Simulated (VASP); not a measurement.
LiGe4N3: results and run times by method

The system is a crystal of composition LiGe4N3. A run at the r²SCAN level (8 atoms, 12×12×4 k mesh) needed 5.5 min in VASP, with 4 MPI ranks on an Intel Xeon Platinum 8488C (Sapphire Rapids). Every run below took under ten minutes.

Cell: 8 atoms, space group P-3m1, edges of 3.067, 3.067 and 13.018 Å, angles of 90°, 90° and 120°, 13.25 Å³ per atom. Single points with forces and stress, computed with VASP 6.6.1. Settings: plane waves to 520 eV with PAW (Ge_d, Li_sv, N); no spin polarisation.

Method  k mesh   Gap (eV)  Largest force (eV/Å)  Wall time  Hardware
PBE     8×8×2    none      0.042                 6.0 min    1 MPI rank, Intel Xeon Platinum 8375C (Ice Lake)
r²SCAN  12×12×4  none      0.433                 5.5 min    4 MPI ranks, Intel Xeon Platinum 8488C (Sapphire Rapids)

No ratio is drawn from the two times, since the runs differ in hardware and settings.

The r²SCAN run was launched with:
    mpirun -np 4 vasp_std > vasp.out

Each time is the wall time of a single run on a host shared with other jobs, which makes it rough. The results hold for the settings shown, and need not be converged.

Refining the calculation:

The output of one of the VASP runs behind these results (LiGe4N3, PBE, 8×8×2 mesh) holds a warning:

```
You have a (more or less) 'small supercell' and for smaller cells
it is recommended to use the reciprocal-space projection scheme!
The real-space optimization is not efficient for small cells and it
is also less accurate ...
Therefore, set LREAL=.FALSE. in the INCAR file.
```

LREAL = Auto evaluates the projectors on a real-space grid. That approximation is meant to save time in large cells, and LREAL = .FALSE. avoids its error.

The run was repeated with this line in the INCAR, all else as before:

```
LREAL = .FALSE.
```

The warning no longer appears.

|  | first run | second run |
| --- | --- | --- |
| largest force on an atom (eV/Å) | 0.042 | 0.042 |

Here the values hardly move, which could only be known by checking.

Both runs used VASP 6.6.1, the later one in a build with local bug fixes. The second took 140 s on one core of an Intel Xeon 6975P-C, on a shared host.
